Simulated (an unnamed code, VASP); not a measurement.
# PtS2 in two plane-wave programs, part 2 of 2

One calculation is typed for both programs; each brings its own data sets. How far apart do they land? The cell is taken from a series of runs on this material, whose earlier steps may have relaxed, scaled, displaced or heated it; both programs get it as it stands.

VASP 6.6.1 and the unnamed code.

So far: Set-up; VASP: G0W0 gap, HSE06.

### Step 3. The unnamed code: G0W0 gap, HSE06

Level of this step: the unnamed code beside VASP: G0W0 on Kohn-Sham DFT, plane waves, HSE06 (unnamed code).

The unnamed code runs on its PAW soft_1 files.

The same cell, functional and mesh now go to the unnamed code, which takes its cutoff from its data sets.

input.yaml reads:

```yaml
crystal:
  lattice:
    - [3.5379929514, 0.0, 0.0]
    - [-1.7689964757, 3.0639917743, 0.0]
    - [0.0, 0.0, 28.1]
  atoms:
    - { symbol: Pt, position: [0.0, 0.0, 0.5] }
    - { symbol: S, position: [0.3333333333, 0.6666666667, 0.5432342629] }
    - { symbol: S, position: [0.6666666667, 0.3333333333, 0.4567657371] }
  periodic: [true, true, false]
kpoints:
  mp_grid: { grid: [6, 6, 1] }
hamiltonian:
  xc: hse06
  pseudopotentials: { kind: paw, paw: { folder: soft_1 } }
scf:
  occupations: { method: fixed }
gw:
  n_empty_bands: 274
  ecut_chi: 54.0
  qp_bands: [v2, c2]
  qp_kpoints: band_edges
  screening: { model: contour_deformation }
```

On the command line:

```console
> dft run input.yaml --threads 8 --pin off --max-ram 17510MiB --backend cpu --events-out ev --progress --plain --runs-dir out
```

Numbers of over 12 decimals in the logs are rounded to 6 here.

Output:

```text
Engine: dft, x86_64-unknown-linux-gnu
Pseudopotentials: kind: paw
Pseudopotential: Pt, paw, valence charge 18, recommended cutoff 420 eV (normal), soft_1/Pt.paw
Pseudopotential: S, paw, valence charge 6, recommended cutoff 420 eV (normal), soft_1/S.paw
Functional definition: HSE06
  parameter a = 0.25
  parameter omega = 0.11/bohr
  exchange = pbe_x - a*pbe_x_sr(omega) + a*exact_x_sr(omega)
  correlation = pbe_c
davidson cushion auto → on  (no smearing: the cushion is to keep the highest requested band from converging to the state above it; pin scf.eigensolver.cushion to override)
Crystal: 3 atoms, lattice volume = 304.615 Å³
Basis set: ecut = 420 eV, 5919 PW (Γ)
Bands: 19, of which v1, the nominal top of the filled ones, is band 15 counted from 1 (14 counted from 0)
Symmetry: 12 space group operations
Space group: P-3m1 (ITA 164), of the structure as read, at distance tolerance 6.7e-5 Å
k-points: 7 of 36
Non-local potential: Pt, projectors of the file, l = 0: 3, l = 1: 2, l = 2: 2, l = 3: 1
Non-local potential: S, projectors of the file, l = 0: 2, l = 1: 2, l = 2: 1
PAW form: soft (Blöchl's): semilocal exchange-correlation on the pseudo side does not see the compensation charge
PAW frozen core: Pt, regenerated for the run's functional, and the local potential with it (the file was generated under x = pbe(κ = 0.804, μ = 0.219515), c = pbe(β = 0.066725))
PAW frozen core: S, regenerated for the run's functional, and the local potential with it (the file was generated under x = pbe(κ = 0.804, μ = 0.219515), c = pbe(β = 0.066725))
PAW one-centre angular grid: Pt, 590 points (default); XC on 64 Gauss nodes
PAW one-centre angular grid: S, 110 points (default); XC on 64 Gauss nodes
Initial density: superposition of atomic densities (neutral atoms: chi_scale 0, normalization atom)
Initial wavefunctions: pseudopotential atomic-orbital guess
Functional: x = pbe(κ = 0.804, μ = 0.219515), c = pbe(β = 0.066725), warm-up for x = pbe(κ = 0.804, μ = 0.219515) + 0.25 (exact − pbe) at short range (hse, ω = 0.207870 Å⁻¹), c = pbe(β = 0.066725); HSE06 as pw.x's `hse` composes it (authors' and Libxc's form: `xc: wpbeh`)
iter 1 solved again at ethr=2.49e-2 eV; its pass at ethr=1.00e-1 eV (dr2=7.48e0 eV) is discarded
SCF iter   1: F=—  HF=-14331.323479 eV  |F-HF|=—  |Δ(HF+E_count)|=         —  Δρ=4.43e-2  dr2=7.42e0  ethr=2.49e-2  ⟨swp⟩=3.7  Hψ=758  notcnv=0
preconditioner: auto → none  [insulator: Δε(μ)=2.003 eV  Ē_g=9.394 eV  n_scr=16 (ndim 8)  ℏωp=10.0 eV  f_vac=0.776]
SCF iter   2: F=—  HF=-14332.437531 eV  |F-HF|=—  |Δ(HF+E_count)|=    1.11e0  Δρ=4.42e-2  dr2=1.21e1  ethr=2.47e-2  ⟨swp⟩=4.1  Hψ=400  notcnv=0  defer=1
iter 3 solved again at ethr=2.01e-3 eV; its pass at ethr=2.47e-2 eV (dr2=6.04e-1 eV) is discarded
SCF iter   3: F=—  HF=-14330.016082 eV  |F-HF|=—  |Δ(HF+E_count)|=    2.42e0  Δρ=1.28e-2  dr2=5.85e-1  ethr=2.01e-3  ⟨swp⟩=3.3  Hψ=631  notcnv=0  defer=2
SCF iter   4: F=—  HF=-14329.945995 eV  |F-HF|=—  |Δ(HF+E_count)|=   7.01e-2  Δρ=4.71e-3  dr2=1.02e-1  ethr=1.95e-3  ⟨swp⟩=3.9  Hψ=361  notcnv=0  defer=1
SCF iter   5: F=—  HF=-14329.927260 eV  |F-HF|=—  |Δ(HF+E_count)|=   1.87e-2  Δρ=1.69e-3  dr2=1.57e-2  ethr=3.39e-4  ⟨swp⟩=4.1  Hψ=328  notcnv=0  defer=3
SCF iter   6: F=—  HF=-14329.924954 eV  |F-HF|=—  |Δ(HF+E_count)|=   2.31e-3  Δρ=3.20e-4  dr2=6.03e-4  ethr=5.23e-5  ⟨swp⟩=4.0  Hψ=376  notcnv=0  defer=3
SCF iter   7: F=-14329.924832 eV  HF=-14329.924857 eV  |F-HF|=2.54e-5  |Δ(HF+E_count)|=   9.63e-5  Δρ=8.62e-5  dr2=3.11e-5  ethr=2.01e-6  ⟨swp⟩=4.6  Hψ=390  notcnv=0  defer=7
SCF 1 stopped early in 7 iterations: F = -14329.924832 eV  dr2 = 3.11e-5
  greatest PAW one-centre occupation: 1.000 electrons in one spin orbital (limit 2), on the Pt atom at site 0 (counted from 0), in its partial waves of l = 0
Initial density: handed on by an earlier stage of this run
Initial wavefunctions: those handed on with the density
Functional: x = pbe(κ = 0.804, μ = 0.219515) + 0.25 (exact − pbe) at short range (hse, ω = 0.207870 Å⁻¹), c = pbe(β = 0.066725); HSE06 as pw.x's `hse` composes it (authors' and Libxc's form: `xc: wpbeh`)
Exchange kernel: α = 0.2500, screened, ω = 0.2079 Å⁻¹, Wigner–Seitz truncation, v(0) = 1046.1531 eV·Å³, q-mesh 6×6×1, nearest image of the exchange supercell L = 21.23 Å, pair-density grid 18×18×125, without the augmentation charges, whose exchange is taken in its separable form by FFT convolution over the k-point mesh (sized by the pseudopotential files, 24×24×192 at the most), smooth part of the exact exchange by density-matrix convolution
Frozen-core exchange: fock
SCF iter   1: F=—  HF=-14333.130597 eV  |F-HF|=—  |Δ(HF+E_count)|=         —  Δρ=2.97e-3  dr2=1.51e-2  ethr=1.04e-6  ⟨swp⟩=13.6  Hψ=825  notcnv=0
preconditioner: auto → none  [insulator: Δε(μ)=2.883 eV  Ē_g=10.935 eV  n_scr=16 (ndim 8)  ℏωp=10.0 eV  f_vac=0.780]
[...]
SCF iter   3: F=—  HF=-14333.125581 eV  |F-HF|=—  |Δ(HF+E_count)|=   4.82e-4  Δρ=5.24e-4  dr2=2.45e-3  ethr=1.04e-6  ⟨swp⟩=4.6  Hψ=463  notcnv=0
SCF iter   4: F=—  HF=-14333.138798 eV  |F-HF|=—  |Δ(HF+E_count)|=   1.32e-2  Δρ=6.66e-4  dr2=4.31e-4  ethr=1.04e-6  ⟨swp⟩=5.9  Hψ=541  notcnv=0  defer=3
[...]
iter 2 solved again at ethr=3.01e-10 eV; its pass at ethr=1.08e-8 eV (dr2=9.03e-8 eV) is discarded
SCF iter   2: F=—  HF=-14333.139264 eV  |F-HF|=—  |Δ(HF+E_count)|=   5.42e-7  Δρ=1.18e-5  dr2=2.59e-7  ethr=3.01e-10  ⟨swp⟩=4.0  Hψ=766  notcnv=0  defer=6
SCF iter   3: F=-14333.139265 eV  HF=-14333.139265 eV  |F-HF|=5.84e-8  |Δ(HF+E_count)|=   1.02e-6  Δρ=5.47e-6  dr2=7.69e-8  ethr=2.93e-10  ⟨swp⟩=5.1  Hψ=483  notcnv=0  defer=9
SCF 3 converged in 3 iterations: F = -14333.139265 eV  dr2 = 7.69e-8
hybrid outer 2: dexx = +1.708e-6 eV, tail = 1.93e-7 eV, Δε = 3.32e-3 eV (about 2.16e-4 eV left of the loop's levels)
NSCF: frozen V_eff on 7 k-points
Exchange-term sweep: 0 of 7 (spin, k) points
Exchange-term sweep: 1 of 7 (spin, k) points
Exchange-term sweep: 2 of 7 (spin, k) points
Exchange-term sweep: 3 of 7 (spin, k) points
Exchange-term sweep: 4 of 7 (spin, k) points
Exchange-term sweep: 5 of 7 (spin, k) points
Exchange-term sweep: 6 of 7 (spin, k) points
Exchange-term sweep: 7 of 7 (spin, k) points
G₀W₀ screening: q 1/7
[... further progress lines ...]
hybrid SCF converged: 2 outer / 11 inner (+7 warm-up), last move |dexx| = 1.71e-6 eV, tail = 1.93e-7 eV
Stability not checked: this state was not tested for a lower state beside it, because the functional holds exact exchange (a hybrid, or Hartree-Fock), whose exchange loop this test does not read (fock_operator; see scf.lower_state_search)
Free energy (F): -14333.139265 eV
Frozen-core exchange: fock
Harris-Foulkes:  -14333.139265 eV  (|F-HF|=5.84e-8)
Internal energy: -14333.139265 eV  (E = F + TS)
E sigma→0 (E₀):  -14333.139265 eV
Fermi energy:    -7.015256 eV
--- Per-component energies (eV) ---
  E_band       = -868.425909
  E_kinetic    = 805.338680
  E_local      = -47231.388888  (includes V_loc(G=0)·N_el)
  E_nonlocal   = 272.432780
  E_hartree    = 23057.712104
  E_xc         = -328.220962
  E_vxc        = -347.637577  (∫ρ·V_xc dr)
  E_exx        = -86.206526  (= α·E_x^exact, valence–valence)
  E_paw        = -10697.943587  (= ΣΔE_a)
  E_vpaw       = -310.203620  (= ΣTr[D̂ρ^β])
  E_aug_tail   = 0.001105  (compensation charges beyond the density's cutoff)
  E_ewald      = 19877.350865
  E_core_change = -2.214837  (= ΣΔE_core)
  E_smearing   = -0.000000  (= −TS)
  E_closure    = 0.000000  (closes the sum)
  Σ components = -14333.139265   (vs F -14333.139265, Δ=1.82e-12)
--- Band table (eV; the first three rows and the last of 7) ---
  k-point 0: bands = [... 11 lower, -8.1198, -7.6342, -7.1797, -7.1797, -2.7386, -2.7386]
  k-point 1: bands = [... 11 lower, -9.0592, -7.2144, -7.2007, -7.1651, -4.0606, -3.0940]
  k-point 2: bands = [... 11 lower, -9.5774, -8.3899, -8.0547, -7.5361, -3.9197, -3.1167]
  k-point 6: bands = [... 11 lower, -10.3187, -9.4204, -8.0843, -8.0843, -3.8796, -3.8796]
  the weakly bound empty levels are not read free of the cell's end (exact_exchange)
  guard bands above this table: 2 of the run's 19 bands. The solve was not asked for them (output.publish_guard_bands: true or output.eigenvalues: true publishes all)
--- G₀W₀: contour deformation, 6 samples at zero and on the imaginary axis and 1 off it, 36 q-points, 274 empty bands' worth ---
  eigenvalues of the whole cell's RPA ε∞ on this k-mesh (on a slab, of 1 + 4πα/V) = 1.1447, 2.7375, 2.7375; static W/v taken at q = 0 is 0.566011
  gw.qp_kpoints: band_edges: 6 of 7 stored k-points solved, in 1 pass; an edge of the gap read off the rows below is read off those points alone
    valence top: of the k-points left out ik 3 came nearest to being solved in a further pass, in band 15 (counted from 1, as in the quasiparticle table): it holds the edge there only if its correction is more favourable than any solved in that band by at least 1.286 eV; those differ by 0.201 eV
    conduction bottom: of the k-points left out ik 3 came nearest to being solved in a further pass, in band 16 (counted from 1, as in the quasiparticle table): it holds the edge there only if its correction is more favourable than any solved in that band by at least 0.922 eV; those differ by 0.081 eV
    ik  band        ε_KS         Σx   Σc(E_QP)       V_xc       Z   E_QP_lin       E_QP  E_QP is
     0    14     -7.1797   -18.4090     1.6387   -16.8804  0.7630    -7.0697    -7.0695  root
     0    15     -7.1797   -18.4090     1.6387   -16.8804  0.7630    -7.0697    -7.0695  root
     0    16     -2.7386   -16.7210    -2.9567   -20.5796  0.7491    -1.8118    -1.8368  root
     0    17     -2.7386   -16.7210    -2.9567   -20.5796  0.7491    -1.8118    -1.8368  root
     1    14     -7.2007   -18.3407     1.9465   -16.4289  0.7550    -7.1661    -7.1660  root
     1    15     -7.1651   -21.7636     2.3794   -19.5648  0.7605    -6.9850    -6.9844  root
     1    16     -4.0606   -15.8601    -2.6353   -19.3401  0.7741    -3.2017    -3.2161  root
     1    17     -3.0940   -16.1659    -2.9650   -20.0227  0.7549    -2.1809    -2.2022  root
     2    14     -8.0547   -21.7823     2.4674   -19.5314  0.7572    -7.8391    -7.8381  root
     2    15     -7.5361   -20.0615     2.2821   -17.8925  0.7517    -7.4233    -7.4230  root
     2    16     -3.9197   -16.5710    -2.7482   -20.1663  0.7697    -3.0574    -3.0727  root
     2    17     -3.1167   -16.1432    -3.0318   -20.0611  0.7529    -2.2094    -2.2306  root
     4    14     -7.7654   -23.9148     2.9351   -21.2444  0.7521    -7.5021    -7.5007  root
     4    15     -7.0153   -19.8858     2.0782   -17.9243  0.7595    -6.8988    -6.8986  root
     4    16     -3.9845   -15.0166    -2.7793   -18.6171  0.7707    -3.1491    -3.1633  root
     4    17     -3.8723   -16.3766    -2.8421   -20.0785  0.7686    -2.9966    -3.0127  root
     5    14     -8.5557   -21.6160     2.8556   -18.9551  0.7381    -8.3620    -8.3610  root
     5    15     -7.6476   -22.4670     2.6373   -20.0433  0.7543    -7.4350    -7.4341  root
     5    16     -3.9152   -15.5594    -2.7881   -19.1796  0.7684    -3.0681    -3.0832  root
     5    17     -3.3054   -17.0123    -3.1290   -21.0151  0.7558    -2.4117    -2.4316  root
     6    14     -8.0843   -24.9801     3.2261   -22.0652  0.7474    -7.7753    -7.7731  root
     6    15     -8.0843   -24.9801     3.2261   -22.0652  0.7474    -7.7753    -7.7731  root
     6    16     -3.8796   -15.9231    -2.9264   -19.6881  0.7660    -3.0253    -3.0411  root
     6    17     -3.8796   -15.9231    -2.9264   -19.6881  0.7660    -3.0253    -3.0411  root
```

It took 84 s on 8 threads of Intel Xeon Platinum 8581C at 2.10GHz (Emerald Rapids), shared host; peak memory 3.7 GiB.

The column dr2 measures how far the density is from self-consistency, as an energy; F and HF (Harris–Foulkes) agree once it is small.

### Step 4. Side by side

Known differences besides the potentials themselves: exact exchange at q = 0 is treated differently, which shows on coarse meshes; VASP keeps PBE cores, the unnamed code makes them for the functional; fixed occupations in the unnamed code, narrow Gaussian smearing in VASP; the unnamed code cuts the interaction across the vacuum, VASP repeats the sheet without a dipole correction; the cutoff is 420 eV in the unnamed code and 340 eV in VASP; the unnamed code integrates over frequency by contour deformation, VASP on a grid of NOMEGA points; the unnamed code's G0W0 levels solve the quasiparticle equation, VASP's are linearised. Total energies have different zeros and are not compared.

The two programs side by side:

```csv
quantity,unnamed code,VASP,difference
G0W0 gap on the mesh (eV),3.68,4.29,-0.61
Kohn-Sham gap under it (eV),2.95,2.96,-0.01
```

Where the cell holds vacuum, a pressure given here is an average over it and none of the material.

### Step 5. What came out

| Quantity | Value |
| --- | --- |
| difference in G0W0 gap on the mesh (G0W0 gap, HSE06) | -0.61 eV |

**Reading.** The difference in G0W0 gap on the mesh is -0.61 eV (G0W0 gap, HSE06). What causes the difference of the G0W0 gap, HSE06 pair stays open here. How closely two codes agree says nothing of how well the functional describes the real material.

### A fault in the set-up: too few frequencies

The input and log of the run discussed here aren't shown above.

VASP gave no warning about it, but the frequency grid of VASP's G0W0 run is coarse. With NOMEGA = 64 and the range left to VASP, the grid reaches 180 eV, and near 10 eV its points lie 1.22 eV apart. A coarse grid also brings a wide broadening, because the default CSHIFT goes as OMEGAMAX/NOMEGA, and that shifts the quasiparticle levels.

The rerun takes more frequencies, sets the end of the grid's dense part (OMEGAMAX), and fixes CSHIFT so that grid and broadening can be tested one at a time. After a fresh ground state and empty bands, the GW step runs with these changes:

```diff
-NOMEGA = 64
+NOMEGA = 384
+MAXMEM = 1400
+OMEGAMAX = 30
+CSHIFT = 0.2
```

MAXMEM only caps each rank's memory. Started by `mpirun -np 8 vasp_std`, it gives these band edges in OUTCAR:

```text
 k-point   5 :       0.1667    0.1667    0.0000
  band No.  KS-energies  QP-energies   sigma(KS)   V_xc(KS)     V^pw_x(r,r')   Z            occupation Imag(sigma)
    ...
     15      -4.8473      -4.8014     -15.0421     -15.1009     -17.0554       0.7804       2.0000       0.0322
    ...
 k-point   2 :       0.1667    0.0000    0.0000
  band No.  KS-energies  QP-energies   sigma(KS)   V_xc(KS)     V^pw_x(r,r')   Z            occupation Imag(sigma)
    ...
     16      -1.8823      -0.8382     -14.1535     -15.4685     -11.9860       0.7940       0.0000      -0.0280
```

The series that tests it:

| run | NOMEGA | OMEGAMAX (eV) | CSHIFT (eV) | spacing near 10 eV (eV) | gap (eV) |
| --- | --- | --- | --- | --- | --- |
| first run | 64 | default | default | 1.22 | 4.287 |
| the same again | 64 | default | default | 1.22 | 4.287 |
| test | 192 | 30 | 0.4 | 0.29 | 3.980 |
| test | 192 | 30 | 0.2 | 0.29 | 3.964 |
| rerun | 384 | 30 | 0.2 | 0.15 | 3.963 |

Doubling the grid from 192 to 384 points moves the gap by 1 meV. Halving the broadening from 0.4 to 0.2 eV moves it by 16 meV. That leaves about 0.02 eV of doubt from the frequency integration. The first run was on 8 MPI ranks of Intel Xeon Platinum 8488C (Sapphire Rapids), shared host. The new runs used another build of VASP 6.6.1, on 8 MPI ranks of AMD EPYC (Zen 3) in a virtual machine, shared host.

The quasiparticle gap on this mesh is 3.96 eV, not 4.29 eV: the first grid put it 0.32 eV (8 %) too high. The GW correction to the starting gap is +1.00 eV in place of +1.32 eV. Any other number that rests on VASP's first quasiparticle levels is still that of the coarse grid. Convergence in the bands, the response cutoff and the k mesh is a separate matter, which this test doesn't settle.

Beside the unnamed code, whose run is unchanged:

| quantity (eV) | unnamed code | VASP, first | VASP, rerun | difference, first | difference, rerun |
| --- | --- | --- | --- | --- | --- |
| G0W0 gap | 3.68 | 4.29 | 3.96 | -0.61 | -0.28 |

The two programs' G0W0 gaps were 0.61 eV apart, and now are 0.28 eV apart. Most of the first difference came from VASP's frequency grid.

[Lines on the potential files, build, host, timing and source positions are cut from VASP's logs without a mark.]

[Logs are printed without paths, hosts, clocks, repeated set-up lines and the standing remarks that a program may print on its own settings, such as how far it seeks lower states.]

[Hosts, paths, dates, database ids (printed as entryN), source tags and the programs' standing remarks are cut or masked in the printed files.]

[VASP runs that did not converge can be left out without a line of their own.]
